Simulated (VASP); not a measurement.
Input of a VASP 6.6.1 run:

File INCAR:

```
  PREC = Accurate
  ENCUT = 600
  EDIFF = 1E-6
  ISMEAR = 0
  SIGMA = 0.05
  LREAL = False
  LASPH = True
  NELM = 120
  ALGO = Normal
  ISIF = 2
  LWAVE = False
  LCHARG = False
  NBANDS = 24
  GGA_COMPAT = False
```

The input KPOINTS:

```
regular mesh
0
Gamma
  12 12 6
```

The input POSCAR:

```
MgO
1.0
    3.4301361268      0.0000000000      0.0000000000
   -1.7150680634      2.9705850243      0.0000000000
    0.0000000000      0.0000000000      4.3161737560
Mg O
2 2
Direct
    0.6666666667      0.3333333333      0.7500000000
    0.3333333333      0.6666666667      0.2500000000
    0.6666666667      0.3333333333      0.2500000000
    0.3333333333      0.6666666667      0.7500000000
```

Potentials or basis: VASP PAW LDA potentials, release 64 (Mg_sv, O).

Launch:

```bash
$ cat potpaw_LDA.64/Mg_sv/POTCAR potpaw_LDA.64/O/POTCAR > POTCAR
$ mpirun -np 1 vasp_std > vasp.out
```

Question: Estimate the pressure.

Answer: -3.4 GPa.

Question: Predict the band gap on the k mesh.

Answer: 3.29 eV, direct.

Stress tensor (GPa, compression positive):
```
-0.76  0.00  0.00
 0.00 -0.76  0.00
 0.00  0.00 -8.75
```

Caveat: the cutoff is under 1.25 times the usual one of these potentials, so pressure, stress and relaxed cells hold a basis-set (Pulay) error. A k mesh can miss the band edges.

A closer look at the VASP input:

A setting needs another look in the VASP run above. ENCUT = 600 eV leaves little margin over the default cutoff (ENMAX) of the Mg_sv potential. An incomplete basis shows most in the stress, where it acts as a false pressure (Pulay stress), and so also in a relaxed cell. The usual choice for stresses is about 1.3 times the largest ENMAX.

So the calculation was run again with this line in the INCAR, all else as before:

```
ENCUT = 650
```

|  | first run | second run |
| --- | --- | --- |
| pressure (GPa) | -3.42 | -3.75 |
| gap on the k mesh (eV) | 3.29 | 3.29 |

With the change the pressure falls by 0.33 GPa. As far as this setting goes, the second run's values are the better ones. The other settings and the input cell are as before, and weren't tested.

Both runs used VASP 6.6.1, the later one in a build with local bug fixes that don't change this comparison. The second took 45 s on one core of an Intel Xeon 6975P-C, on a shared host.
